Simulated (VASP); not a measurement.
MgO (Periclase):

```xyz
2
Lattice="0.0000 2.1085 2.1085 2.1085 0.0000 2.1085 2.1085 2.1085 0.0000" Properties=species:S:1:pos:R:3 pbc="T T T"
Mg    0.0000    0.0000    0.0000
O     2.1085    2.1085    2.1085
```

* Program: VASP 6.6.1
* Task: relaxation of cell and atoms
* Functional: LDA
* Potentials or basis: VASP PAW LDA potentials, release 64 (Mg_sv, O)
* Cutoff: 600 eV
* k mesh: 10 × 10 × 10
* Occupations: gaussian, width 0.02 eV
* Spin: no spin polarisation

At the start: pressure -6.3 GPa; volume 9.37 Å³/atom.

Task: Where does the relaxation end?

Result: Over 3 steps the energy falls by 7.3 meV/atom and the volume is 9.01 Å³/atom (-3.9 %); space group Fm-3m (No. 225, to 0.05 Å).

Step by step:
```
step  energy change (eV)  largest force (eV/Å)  pressure (GPa)  volume (Å³)
   1              0.0000                0.0000           -6.31        18.75
   2             -0.0127                0.0000            2.50        17.76
   3             -0.0147                0.0000           -0.01        18.02
```

Final structure:
```
CELL_PARAMETERS angstrom
0.00000 2.08089 2.08089
2.08089 0.00000 2.08089
2.08089 2.08089 0.00000
ATOMIC_POSITIONS crystal
Mg 0.00000 0.00000 0.00000
O 0.50000 0.50000 0.50000
```

Caveat: the cutoff is under 1.25 times the usual one of these potentials, so pressure, stress and relaxed cells hold a basis-set (Pulay) error.

Follow-up:

A setting needs another look in the VASP run above. ENCUT = 600 eV leaves little margin over the default cutoff (ENMAX) of the Mg_sv potential. An incomplete basis shows most in the stress, where it acts as a false pressure (Pulay stress), and so also in a relaxed cell. The usual choice for stresses is about 1.3 times the largest ENMAX.

The run was repeated with this line in the INCAR, all else as before:

```
ENCUT = 650
```

|  | first run | second run |
| --- | --- | --- |
| relaxed volume per atom (Å³) | 9.01 | 8.99 |

Here the values hardly move, which could only be known by checking.

Both runs used VASP 6.6.1, the later one in a build with local bug fixes that don't change this comparison. The second took 16 s on one core of an Intel Xeon 6975P-C, on a shared host.

The run was launched with:

```sh
cat potpaw_LDA.64/Mg_sv/POTCAR potpaw_LDA.64/O/POTCAR > POTCAR
mpirun -np 1 vasp_std > vasp.out
```
